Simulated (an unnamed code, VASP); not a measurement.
# Rb2AlTlH6 in two plane-wave programs

One calculation is typed for both programs; each brings its own data sets. How far apart do they land? The cell is taken from a series of runs on this material, whose earlier steps may have relaxed, scaled, displaced or heated it; both programs get it as it stands.

Method: plane waves, with VASP 6.6.1 beside it; dielectric response at LDA, in the unnamed code.

**1. Set-up**

It takes space group Fm-3m (No. 225, cubic). Conventional cell: a = 8.687 Å, b = 8.687 Å, c = 8.687 Å, α = 90.00°, β = 90.00°, γ = 90.00°. Nearest to Rb lie 12 H at 3.10 Å. Nearest to Al lie 6 H at 1.79 Å. Tl has 6 H at 2.56 Å nearest. Nearest to H lie 1 Al at 1.79 Å and 4 H at 2.53 Å and 1 Tl at 2.56 Å and 4 Rb at 3.10 Å. Farther neighbours are not listed.

**2. VASP: dielectric response, LDA**

The response to a field tests empty states and converges slowly with the mesh.

Lines of VASP's logs that name or quote its potential files are left out.

INCAR reads:

```
SYSTEM = Rb2AlTlH6
PREC = Accurate
ENCUT = 400
EDIFF = 1E-08
NELM = 120
ISMEAR = 0
SIGMA = 0.01
LREAL = .FALSE.
ALGO = Normal
GGA = CA
NBANDS = 30
LORBIT = 11
LWAVE = .FALSE.
LCHARG = .FALSE.
ISIF = 2
LEPSILON = .TRUE.
LASPH = .TRUE.
GGA_COMPAT = .FALSE.
KPAR = 2
```

POSCAR reads:

```
Rb2AlTlH6
1.0
    0.0000000000      4.3433650000      4.3433650000
    4.3433650000      0.0000000000      4.3433650000
    4.3433650000      4.3433650000      0.0000000000
Rb Al Tl H
2 1 1 6
Direct
    0.2500000000      0.2500000000      0.2500000000
    0.7500000000      0.7500000000      0.7500000000
    0.5000000000      0.5000000000      0.5000000000
    0.0000000000      0.0000000000      0.0000000000
    0.2941560000      0.7058440000      0.7058440000
    0.2941560000      0.7058440000      0.2941560000
    0.7058440000      0.2941560000      0.7058440000
    0.7058440000      0.7058440000      0.2941560000
    0.2941560000      0.2941560000      0.7058440000
    0.7058440000      0.2941560000      0.2941560000
```

KPOINTS reads:

```
Automatic mesh
0
Gamma
4 4 4
0 0 0
```

The projector-augmented-wave data sets are Rb_sv, Al, Tl_d and H (LDA family, release 64).

On the command line:

```console
mpirun -np 2 vasp_std
```

Numbers of over 12 decimals in the logs are rounded to 6 here.

What it wrote:

```text
[banner, memory and clock lines left out]
running    2 mpi-ranks, on    1 nodes
 distrk:  each k-point on    1 cores,    2 groups
 distr:  one band on    1 cores,    1 groups

 POSCAR found type information on POSCAR RbAlTlH
 POSCAR found :  4 types and      10 ions
 LDA part: xc-table for (Slater(with rela. corr.)+CA(PZ))
 , standard interpolation
 POSCAR, INCAR and KPOINTS ok, starting setup
 FFT: planning ... GRIDC
 FFT: planning ... GRID_SOFT
 FFT: planning ... GRID
 WAVECAR not read
 entering main loop
       N       E                     dE             d eps       ncg     rms          rms(c)
DAV:   1     0.147264972382E+03    0.14726E+03   -0.15510E+04   496   0.922E+02
DAV:   2    -0.244772068676E+02   -0.17174E+03   -0.16866E+03   590   0.207E+02
DAV:   3    -0.343991821645E+02   -0.99220E+01   -0.98871E+01   658   0.448E+01
DAV:   4    -0.346677840890E+02   -0.26860E+00   -0.26830E+00   718   0.623E+00
DAV:   5    -0.346710646879E+02   -0.32806E-02   -0.32804E-02   632   0.749E-01    0.826E+00
DAV:   6    -0.320539569953E+02    0.26171E+01   -0.30479E+00   542   0.784E+00    0.455E+00
DAV:   7    -0.314492821070E+02    0.60467E+00   -0.34088E+00   584   0.553E+00    0.207E+00
DAV:   8    -0.314790243747E+02   -0.29742E-01   -0.64526E-01   510   0.400E+00    0.741E-01
DAV:   9    -0.314520288275E+02    0.26996E-01   -0.18302E-01   536   0.175E+00    0.380E-01
DAV:  10    -0.314522270536E+02   -0.19823E-03   -0.23210E-02   652   0.516E-01    0.188E-01
DAV:  11    -0.314516468078E+02    0.58025E-03   -0.53427E-03   566   0.350E-01    0.400E-02
DAV:  12    -0.314516289296E+02    0.17878E-04   -0.85594E-04   570   0.110E-01    0.164E-02
DAV:  13    -0.314516283790E+02    0.55057E-06   -0.32345E-05   616   0.202E-02    0.735E-03
DAV:  14    -0.314516285664E+02   -0.18740E-06   -0.52149E-06   596   0.195E-02    0.393E-03
DAV:  15    -0.314516285872E+02   -0.20808E-07   -0.91180E-07   616   0.452E-03    0.855E-04
DAV:  16    -0.314516285899E+02   -0.26866E-08   -0.10913E-07   648   0.148E-03    0.355E-04
DAV:  17    -0.314516285869E+02    0.29445E-08   -0.17825E-08   472   0.145E-03
   1 F= -.31451629E+02 E0= -.31451629E+02  d E =-.285947E-75
 Linear response reoptimize wavefunctions to high precision
DAV:   1    -0.314516285873E+02   -0.31923E-09   -0.37126E-09   388   0.419E-04
DAV:   2    -0.314516285873E+02   -0.15461E-10   -0.28938E-10   348   0.892E-05
 Linear response G [H, r] |phi>, progress :
  Direction:   1
       N       E                     dE             d eps       ncg     rms
RMM:   1    -0.159300528867E+03   -0.15930E+03    0.74005E+02   970   0.105E+02
RMM:   2    -0.150779334155E+03    0.85212E+01   -0.18316E+01   890   0.187E+01
RMM:   3    -0.151471588694E+03   -0.69225E+00   -0.54974E+00  1081   0.568E+00
RMM:   4    -0.151608703062E+03   -0.13711E+00   -0.15618E+00  1116   0.216E+00
RMM:   5    -0.151645015165E+03   -0.36312E-01   -0.38675E-01  1127   0.910E-01
RMM:   6    -0.151649729753E+03   -0.47146E-02   -0.78727E-02  1154   0.392E-01
RMM:   7    -0.151650900484E+03   -0.11707E-02    0.22005E-02  1164   0.178E-01
RMM:   8    -0.151651460912E+03   -0.56043E-03   -0.70869E-04  1181   0.835E-02
RMM:   9    -0.151651488956E+03   -0.28043E-04    0.76821E-03  1158   0.384E-02
RMM:  10    -0.151651546532E+03   -0.57576E-04    0.32739E-03  1101   0.178E-02
RMM:  11    -0.151651550063E+03   -0.35313E-05    0.11465E-03  1063   0.916E-03
RMM:  12    -0.151651563819E+03   -0.13756E-04    0.61490E-04  1034   0.482E-03
RMM:  13    -0.151651562750E+03    0.10698E-05   -0.33131E-04   975   0.293E-03
RMM:  14    -0.151651566180E+03   -0.34304E-05   -0.34876E-04   928   0.199E-03
RMM:  15    -0.151651566582E+03   -0.40158E-06   -0.35444E-04   894   0.158E-03
RMM:  16    -0.151651566000E+03    0.58201E-06   -0.41291E-04   893   0.138E-03
RMM:  17    -0.151651565774E+03    0.22601E-06   -0.39350E-04   871   0.129E-03
RMM:  18    -0.151651566519E+03   -0.74541E-06   -0.54832E-04   854   0.123E-03
RMM:  19    -0.151651566892E+03   -0.37300E-06   -0.52243E-04   844   0.121E-03
RMM:  20    -0.151651567201E+03   -0.30936E-06   -0.49992E-04   848   0.120E-03
 Linear response G [H, r] |phi>, progress :
  Direction:   2
       N       E                     dE             d eps       ncg     rms
RMM:   1    -0.157085136841E+03   -0.15709E+03    0.76856E+02   980   0.105E+02
RMM:   2    -0.146632704189E+03    0.10452E+02   -0.18953E+01   888   0.187E+01
RMM:   3    -0.147273182887E+03   -0.64048E+00   -0.54449E+00  1063   0.563E+00
RMM:   4    -0.147406068883E+03   -0.13289E+00   -0.15561E+00  1093   0.212E+00
RMM:   5    -0.147442305064E+03   -0.36236E-01   -0.38572E-01  1111   0.890E-01
RMM:   6    -0.147446374952E+03   -0.40699E-02   -0.37474E-02  1139   0.387E-01
RMM:   7    -0.147447756431E+03   -0.13815E-02    0.60295E-02  1148   0.177E-01
RMM:   8    -0.147448134237E+03   -0.37781E-03    0.13479E-02  1151   0.846E-02
RMM:   9    -0.147448140370E+03   -0.61329E-05    0.77351E-03  1130   0.391E-02
[...]
RMM:   9    -0.304865187057E+01   -0.33254E-06   -0.45184E-05  1090   0.242E-03
RMM:  10    -0.304865192648E+01   -0.55917E-07   -0.35765E-05  1082   0.108E-03
RMM:  11    -0.304865194557E+01   -0.19088E-07   -0.88431E-06   995   0.527E-04
RMM:  12    -0.304865194606E+01   -0.48291E-09   -0.83814E-06   874   0.268E-04
[...]
RMM:   7    -0.329960040864E+01   -0.59706E-05   -0.18660E-04  1036   0.908E-03
RMM:   8    -0.329960138299E+01   -0.97435E-06   -0.89500E-05  1008   0.388E-03
RMM:   9    -0.329960155543E+01   -0.17243E-06   -0.30985E-05  1004   0.175E-03
RMM:  10    -0.329960160515E+01   -0.49723E-07   -0.22932E-05   975   0.753E-04
RMM:  11    -0.329960160944E+01   -0.42874E-08   -0.59402E-06   926   0.368E-04
RMM:  12    -0.329960161450E+01   -0.50593E-08   -0.54280E-06   762   0.186E-04
RMM:  13    -0.329960161382E+01    0.67868E-09   -0.12922E-06   671   0.115E-04
RMM:  14    -0.329960161435E+01   -0.52864E-09   -0.13316E-06   630   0.819E-05
RMM:  15    -0.329960161342E+01    0.92491E-09   -0.26835E-07   596   0.689E-05
RMM:  16    -0.329960160942E+01    0.39994E-08   -0.23838E-07   560   0.639E-05
RMM:  17    -0.329960160899E+01    0.43310E-09   -0.72729E-08   545   0.627E-05
 change of polarisation eV/A/(eV/A) component  3 :    -0.674     0.674     6.599
 dielectric tensor                  component  3 :    -0.744     0.744     8.287
 Linear response to external field, progress :
  Direction:   1
       N       E                     dE             d eps       ncg     rms          rms(c)
RMM:   1    -0.273771355806E+01   -0.27377E+01   -0.11556E+01  1681   0.427E+00
RMM:   2    -0.289583276645E+01   -0.15812E+00   -0.22392E-01  1571   0.115E+00    0.248E+00
RMM:   3    -0.271795283520E+01    0.17788E+00   -0.25473E-01  1375   0.193E+00    0.120E+00
RMM:   4    -0.276587717628E+01   -0.47924E-01   -0.11128E-01  1456   0.130E+00    0.396E-01
RMM:   5    -0.281461468755E+01   -0.48738E-01   -0.18766E-02  1641   0.437E-01    0.533E-02
RMM:   6    -0.281691241913E+01   -0.22977E-02   -0.43491E-03  1735   0.167E-01    0.360E-02
RMM:   7    -0.281874896626E+01   -0.18365E-02   -0.99508E-04  1745   0.696E-02    0.134E-02
RMM:   8    -0.281884378829E+01   -0.94822E-04   -0.93142E-05  1796   0.291E-02    0.485E-03
RMM:   9    -0.281897564254E+01   -0.13185E-03   -0.88143E-05  1847   0.132E-02    0.224E-03
RMM:  10    -0.281900604686E+01   -0.30404E-04   -0.47912E-05  1840   0.617E-03    0.839E-04
RMM:  11    -0.281898345175E+01    0.22595E-04   -0.40548E-05  1858   0.281E-03    0.262E-04
RMM:  12    -0.281898468695E+01   -0.12352E-05   -0.19370E-05  1843   0.129E-03    0.216E-04
RMM:  13    -0.281898345591E+01    0.12310E-05   -0.13868E-05  1718   0.595E-04    0.726E-05
RMM:  14    -0.281898344868E+01    0.72354E-08   -0.44523E-06  1627   0.304E-04    0.508E-05
RMM:  15    -0.281898324148E+01    0.20720E-06   -0.34750E-06  1368   0.170E-04    0.295E-05
RMM:  16    -0.281898317016E+01    0.71315E-07   -0.14517E-06  1224   0.123E-04    0.820E-06
 change of polarisation eV/A/(eV/A) component  1 :     5.286    -0.122    -0.129
 dielectric tensor                  component  1 :     6.837    -0.135    -0.142
 Linear response to external field, progress :
  Direction:   2
       N       E                     dE             d eps       ncg     rms          rms(c)
RMM:   1    -0.273732564980E+01   -0.27373E+01   -0.11552E+01  1680   0.429E+00
RMM:   2    -0.289578844888E+01   -0.15846E+00   -0.22498E-01  1580   0.118E+00    0.248E+00
RMM:   3    -0.271787853511E+01    0.17791E+00   -0.25461E-01  1381   0.194E+00    0.120E+00
RMM:   4    -0.276589528550E+01   -0.48017E-01   -0.11200E-01  1461   0.130E+00    0.397E-01
RMM:   5    -0.281464960250E+01   -0.48754E-01   -0.18848E-02  1660   0.439E-01    0.535E-02
RMM:   6    -0.281684493893E+01   -0.21953E-02   -0.43676E-03  1755   0.171E-01    0.365E-02
RMM:   7    -0.281871492439E+01   -0.18700E-02   -0.77589E-04  1760   0.709E-02    0.138E-02
RMM:   8    -0.281884034305E+01   -0.12542E-03   -0.42622E-04  1806   0.298E-02    0.486E-03
RMM:   9    -0.281897239699E+01   -0.13205E-03   -0.11759E-04  1869   0.134E-02    0.229E-03
RMM:  10    -0.281900188469E+01   -0.29488E-04   -0.47867E-05  1854   0.621E-03    0.854E-04
RMM:  11    -0.281897896580E+01    0.22919E-04   -0.25893E-05  1876   0.280E-03    0.259E-04
RMM:  12    -0.281898033103E+01   -0.13652E-05   -0.74555E-06  1868   0.126E-03    0.231E-04
RMM:  13    -0.281897928747E+01    0.10436E-05   -0.39176E-06  1721   0.584E-04    0.822E-05
RMM:  14    -0.281897932254E+01   -0.35071E-07   -0.14747E-06  1674   0.285E-04    0.430E-05
RMM:  15    -0.281897911698E+01    0.20556E-06   -0.92600E-07  1378   0.160E-04    0.276E-05
RMM:  16    -0.281897906788E+01    0.49097E-07    0.49281E-08  1192   0.114E-04    0.947E-06
 change of polarisation eV/A/(eV/A) component  2 :     0.339     5.286     0.129
 dielectric tensor                  component  2 :     0.374     6.837     0.142
 Linear response to external field, progress :
  Direction:   3
       N       E                     dE             d eps       ncg     rms          rms(c)
RMM:   1    -0.273811536660E+01   -0.27381E+01   -0.11560E+01  1673   0.428E+00
RMM:   2    -0.289579005507E+01   -0.15767E+00   -0.22378E-01  1575   0.118E+00    0.248E+00
RMM:   3    -0.271783277597E+01    0.17796E+00   -0.25391E-01  1382   0.193E+00    0.120E+00
RMM:   4    -0.276586871480E+01   -0.48036E-01   -0.11158E-01  1459   0.130E+00    0.397E-01
RMM:   5    -0.281469697145E+01   -0.48828E-01   -0.19030E-02  1653   0.439E-01    0.534E-02
RMM:   6    -0.281688971517E+01   -0.21927E-02   -0.44136E-03  1750   0.171E-01    0.364E-02
RMM:   7    -0.281874850659E+01   -0.18588E-02   -0.11161E-03  1757   0.711E-02    0.139E-02
RMM:   8    -0.281888141872E+01   -0.13291E-03   -0.39340E-04  1814   0.303E-02    0.494E-03
RMM:   9    -0.281901359553E+01   -0.13218E-03   -0.79017E-05  1858   0.135E-02    0.227E-03
RMM:  10    -0.281904052278E+01   -0.26927E-04   -0.24225E-05  1857   0.627E-03    0.834E-04
RMM:  11    -0.281901774754E+01    0.22775E-04   -0.29730E-05  1865   0.283E-03    0.260E-04
RMM:  12    -0.281901931989E+01   -0.15724E-05   -0.84104E-06  1865   0.127E-03    0.231E-04
RMM:  13    -0.281901813844E+01    0.11814E-05   -0.13684E-06  1730   0.570E-04    0.864E-05
RMM:  14    -0.281901793246E+01    0.20598E-06   -0.18587E-06  1657   0.281E-04    0.460E-05
RMM:  15    -0.281901771514E+01    0.21733E-06   -0.10583E-06  1368   0.156E-04    0.286E-05
RMM:  16    -0.281901763481E+01    0.80324E-07   -0.38330E-07  1191   0.111E-04    0.111E-05
RMM:  17    -0.281901765115E+01   -0.16338E-07   -0.15145E-07   958   0.825E-05    0.889E-06
 change of polarisation eV/A/(eV/A) component  3 :     0.318     0.150     5.286
 dielectric tensor                  component  3 :     0.351     0.165     6.837
 Born effective charges drift removed
```

OUTCAR, selected parts (step 2):

```text
ion  position               nearest neighbor table
   1  0.250  0.250  0.250-   9 3.10   9 3.10   8 3.10   8 3.10   7 3.10   6 3.10   5 3.10   6 3.10
                            10 3.10   7 3.10   5 3.10  10 3.10   3 3.76   4 3.76   4 3.76   3 3.76
   2  0.750  0.750  0.750-   9 3.10   9 3.10   8 3.10   8 3.10   6 3.10  10 3.10   6 3.10   5 3.10
                            10 3.10   5 3.10   7 3.10   7 3.10   3 3.76   4 3.76   3 3.76   3 3.76
   3  0.500  0.500  0.500-   5 1.79   6 1.79   7 1.79   8 1.79   9 1.79  10 1.79   1 3.76   1 3.76
                             1 3.76   2 3.76   1 3.76   2 3.76   2 3.76   2 3.76
   4  0.000  0.000  0.000-   2 3.76   2 3.76   2 3.76   1 3.76   2 3.76   1 3.76   1 3.76   1 3.76

  LATTYP: Found a face centered cubic cell.
 ALAT       =     8.6867300000

 Subroutine GETGRP returns: Found 48 space group operations
 (whereof 48 operations were pure point group operations)

The static configuration has the point symmetry O_h .

 Found      8 irreducible k-points:

   k-points           NKPTS =      8   k-points in BZ     NKDIM =      8   number of bands    NBANDS=     30

   dimension x,y,z NGX =    40 NGY =   40 NGZ =   40
   dimension x,y,z NGXF=    80 NGYF=   80 NGZF=   80

   ENCUT  =  400.0 eV  29.40 Ry    5.42 a.u.  10.02 10.02 10.02*2*pi/ulx,y,z

   NELECT =      40.0000    total number of electrons

 k-points in reciprocal lattice and weights: Automatic mesh
   0.00000000  0.00000000  0.00000000       0.016
   0.25000000  0.00000000  0.00000000       0.125
   0.50000000  0.00000000  0.00000000       0.062
   0.25000000  0.25000000  0.00000000       0.094
   0.50000000  0.25000000  0.00000000       0.375
  -0.25000000  0.25000000  0.00000000       0.188
   0.50000000  0.50000000  0.00000000       0.047
  -0.25000000  0.50000000  0.25000000       0.094

 average (electrostatic) potential at core
       1 -36.6613       2 -36.6613       3 -75.9691       4 -87.7886       5 -33.2130
       6 -33.2130       7 -33.2130       8 -33.2130       9 -33.2130      10 -33.2130

  Total       -3.0583532     -3.0583532     -3.0583532     -0.0000000     -0.0000000      0.0000000
  in kB      -29.9012433    -29.9012433    -29.9012433     -0.0000000     -0.0000000      0.0000000
  external PRESSURE =     -29.9012433 kB  Pullay stress =       0.0000000 kB

  energy-cutoff  :      400.00
  volume of cell :      163.87
      direct lattice vectors                 reciprocal lattice vectors
     0.000000000  4.343365000  4.343365000    -0.115118117  0.115118117  0.115118117
     4.343365000  0.000000000  4.343365000     0.115118117 -0.115118117  0.115118117
     4.343365000  4.343365000  0.000000000     0.115118117  0.115118117 -0.115118117

 POSITION                                       TOTAL-FORCE (eV/Angst)
 -----------------------------------------------------------------------------------
      2.17168      2.17168      2.17168        -0.000000     -0.000000     -0.000000
      6.51505      6.51505      6.51505        -0.000000     -0.000000      0.000000
      4.34337      4.34337      4.34337        -0.000000     -0.000000     -0.000000
      0.00000      0.00000      0.00000        -0.000000     -0.000000      0.000000
      6.13148      4.34337      4.34337         0.081342     -0.000000      0.000000
      4.34337      2.55525      4.34337        -0.000000     -0.081342      0.000000
      4.34337      6.13148      4.34337        -0.000000      0.081342      0.000000
      4.34337      4.34337      6.13148        -0.000000     -0.000000      0.081342
      4.34337      4.34337      2.55525        -0.000000     -0.000000     -0.081342
      2.55525      4.34337      4.34337        -0.081342     -0.000000      0.000000
 -----------------------------------------------------------------------------------
    total drift:                               -0.000000      0.000000      0.000000

 MACROSCOPIC STATIC DIELECTRIC TENSOR (including local field effects in DFT)
 ------------------------------------------------------
           6.836547    -0.000000    -0.000000
          -0.000000     6.836547    -0.000000
           0.000000    -0.000000     6.836547
 ------------------------------------------------------

 PIEZOELECTRIC TENSOR (including local field effects)  for field in x, y, z        (C/m^2)
          XX          YY          ZZ          XY          YZ          ZX
  --------------------------------------------------------------------------------
  x     0.00000     0.00000     0.00000     0.00000     0.00000     0.00000
  y     0.00000     0.00000     0.00000     0.00000     0.00000     0.00000
  z     0.00000     0.00000     0.00000     0.00000     0.00000     0.00000

 BORN EFFECTIVE CHARGES (including local field effects) (in |e|, cummulative output)
 ---------------------------------------------------------------------------------
 ion    1
    1     1.23384    -0.00000     0.00000
    2    -0.00000     1.23384     0.00000
    3    -0.00000     0.00000     1.23384
 ion    2
    1     1.23384    -0.00000     0.00000
    2    -0.00000     1.23384     0.00000
    3    -0.00000     0.00000     1.23384
 ion    3
    1     3.99470    -0.00000     0.00000
    2    -0.00000     3.99470     0.00000
    3    -0.00000     0.00000     3.99470
 ion    4
    1     1.57442     0.00000     0.00000
    2    -0.00000     1.57442     0.00000
    3     0.00000    -0.00000     1.57442
 ion    5
    1    -2.44046    -0.00000     0.00000
    2     0.00000    -0.78897     0.00000
    3     0.00000     0.00000    -0.78897
 ion    6
    1    -0.78897     0.00000     0.00000
    2    -0.00000    -2.44046     0.00000
    3     0.00000     0.00000    -0.78897
 ion    7
    1    -0.78897    -0.00000     0.00000
    2    -0.00000    -2.44046     0.00000
    3    -0.00000    -0.00000    -0.78897
 ion    8
    1    -0.78897    -0.00000     0.00000
    2    -0.00000    -0.78897     0.00000
    3    -0.00000     0.00000    -2.44046
 ion    9
    1    -0.78897    -0.00000    -0.00000
    2     0.00000    -0.78897     0.00000
    3    -0.00000     0.00000    -2.44046
 ion   10
    1    -2.44046    -0.00000     0.00000
    2     0.00000    -0.78897     0.00000
    3     0.00000     0.00000    -0.78897
```

**Going back: too coarse a k mesh for the dielectric tensor**

The dielectric tensor of VASP's dielectric run in step 2 comes from a 4×4×4 mesh. It converges far more slowly with the k mesh than the energy does, because the transitions with the least energy weigh most and often lie in a small part of the zone. VASP doesn't warn of that, so only denser meshes can show it.

The rerun has a denser mesh.

KPOINTS:

```
Automatic mesh
0
Gamma
8 8 8
0 0 0
```

VASP rounds the bands to 32 for these ranks. The runs of the test:

| run | k mesh | ε∞ xx | Born charge xx of the first Al (e) | Born charge xx of the first Tl (e) | Born charge xx of the first H (e) |
| --- | --- | --- | --- | --- | --- |
| first run | 4×4×4 | 6.837 | 3.995 | 1.574 | -2.440 |
| the same again | 4×4×4 | 6.836 | 3.995 | 1.574 | -2.440 |
| test | 6×6×6 | 6.473 | 3.875 | 1.601 | -2.350 |
| rerun | 8×8×8 | 6.411 | 3.861 | 1.606 | -2.340 |

The last two rows agree within 0.063 in ε∞ and 0.015 e, so these results are converged in this setting to about that. The first run was on 2 MPI ranks of Intel Xeon at 2.60GHz (Ice Lake), shared host. The new runs used another build of VASP 6.6.1, on 16 MPI ranks of AMD EPYC (Zen 3) in a virtual machine, shared host.

ε∞ xx goes from 6.837 to 6.411 (-6.2 %), the Born charge xx of the first Al goes from 3.995 to 3.861 e (-3.3 %) and the Born charge xx of the first H goes from -2.440 to -2.340 e (-4.1 %). These values supersede the first ones. Other numbers and conclusions above still rest on the first settings, and may be off too.

(Part 1 of 2 ends here.)

[Lines on the potential files, build, host, timing and source positions are cut from VASP's logs without a mark.]

[Logs are printed without paths, hosts, clocks, repeated set-up lines and the standing remarks that a program may print on its own settings, such as how far it seeks lower states.]

[Hosts, paths, dates, database ids (printed as entryN), source tags and the programs' standing remarks are cut or masked in the printed files.]
